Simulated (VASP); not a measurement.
# HfO₂: G0W0 on PBE, by volume over the given one and cell

HfO₂, Fm-3m (no. 225), 3 atoms in the cell. PBE, GW; PAW potentials Hf_sv_GW, O_GW (PBE set).

| Volume over the given one | Cell | Quasiparticle gap on the mesh (eV) | Gap of the starting point on the mesh (eV) | Quasiparticle gap at the zone centre (eV) | Starting gap at the zone centre (eV) | Correction of the gap between the band edges on the mesh (eV) | Time (s) |
|---|---|---|---|---|---|---|---|
| 0.94 | scale = 0.94 | 6.29 | 4.58 | 6.29 | 4.58 | 1.71 | 29 |
| 0.97 | scale = 0.97 | ? | ? | ? | ? | ? | 32 |
| 1 | as given | 6.08 | 4.41 | 6.09 | 4.41 | 1.67 | 29 |
| 1.03 | scale = 1.03 | 5.97 | 4.32 | 5.98 | 4.32 | 1.65 | 33 |

What would be expected in the open row?

Answer: Quasiparticle gap on the mesh (eV): 6.19, Gap of the starting point on the mesh (eV): 4.50, Quasiparticle gap at the zone centre (eV): 6.19, Starting gap at the zone centre (eV): 4.50, Correction of the gap between the band edges on the mesh (eV): 1.70.

Limits: spin-orbit coupling is left out, which changes the gap somewhat with Hf; the mesh is coarse: neither the gap nor the screening is converged.

## Input of the first row

INCAR.step1:
```
SYSTEM = HfO2
  ALGO = Normal
  EDIFF = 1E-8
  ENCUT = 500
  GGA = PE
  ISMEAR = 0
  KPAR = 4
  LASPH = .True.
  LCHARG = .False.
  LREAL = .False.
  LWAVE = .True.
  NELM = 150
  PREC = Accurate
  SIGMA = 0.05
```

INCAR.step2, as INCAR.step1 but for:
```
- ALGO = Normal
- NELM = 150
+ ALGO = Exact
+ ISTART = 1
+ LOPTICS = .True.
+ NBANDS = 212
+ NELM = 1
```

INCAR.step3:
```
SYSTEM = HfO2
  ALGO = EVGW0
  ENCUT = 500
  ENCUTGW = 200
  GGA = PE
  ISMEAR = 0
  ISTART = 1
  KPAR = 4
  LASPH = .True.
  LCHARG = .False.
  LREAL = .False.
  LWAVE = .False.
  NBANDS = 212
  NBANDSGW = 16
  NELMGW = 1
  NOMEGA = 48
  PREC = Accurate
  PRECFOCK = Fast
  SIGMA = 0.05
```

KPOINTS:
```
k-points
0
Gamma
  3 3 3
```

POSCAR:
```
HfO2
1.0
    0.0000000000      2.5052914730      2.5052914730
    2.5052914730      0.0000000000      2.5052914730
    2.5052914730      2.5052914730      0.0000000000
Hf O
1 2
Direct
    0.0000000000      0.0000000000      0.0000000000
    0.7500000000      0.7500000000      0.7500000000
    0.2500000000      0.2500000000      0.2500000000
```

Commands (each step's output is kept before the next begins):
```
cat potpaw_PBE.64/Hf_sv_GW/POTCAR potpaw_PBE.64/O_GW/POTCAR > POTCAR
cp INCAR.step1 INCAR
mpirun -np 4 vasp_std > vasp.out
cp INCAR.step2 INCAR
mpirun -np 4 vasp_std > vasp.out
cp INCAR.step3 INCAR
mpirun -np 4 vasp_std > vasp.out
```

VASP 6.6.1 took 29 s on 4 cores (AMD EPYC 7R13 (Zen 3)), a shared host.

Checking the settings:

There is a fault in the input of the VASP runs behind these results. The frequency grid is too coarse.

The runs in the next table were repeated with the change shown and all else as before, and then once more to test whether that is enough.

| run | change | quantity | first run | second run | third run |
| --- | --- | --- | --- | --- | --- |
| HfO2, PBE, 3×3×3 mesh, input cell of 11.49 Å³ per atom | NOMEGA 48 → 96, OMEGAMAX default → 30, then NOMEGA 192 | quasiparticle gap (eV) | 5.97 | 5.87 | 5.87 |
| HfO2, PBE, 3×3×3 mesh, input cell of 11.15 Å³ per atom | NOMEGA 48 → 96, OMEGAMAX default → 30, then NOMEGA 192 | quasiparticle gap (eV) | 6.08 | 6.00 | 5.97 |
| HfO2, PBE, 3×3×3 mesh, input cell of 10.82 Å³ per atom | NOMEGA 48 → 96, OMEGAMAX default → 30, then NOMEGA 192 | quasiparticle gap (eV) | 6.19 | 6.11 | 6.06 |
| HfO2, PBE, 3×3×3 mesh, input cell of 10.48 Å³ per atom | NOMEGA 48 → 96, OMEGAMAX default → 30, then NOMEGA 192 | quasiparticle gap (eV) | 6.29 | 6.23 | 6.20 |

The first change moves the values by up to 0.10 eV, and the next by up to 0.05 eV, which is a guide to the uncertainty that this setting still leaves. The k mesh, the bands and the response cutoff are unchanged, so this says nothing about their convergence.

All runs used VASP 6.6.1, the later ones in a build with local bug fixes that don't change this comparison. The second runs took 54 s to 68 s each on one core of an Intel Xeon, on a shared host.
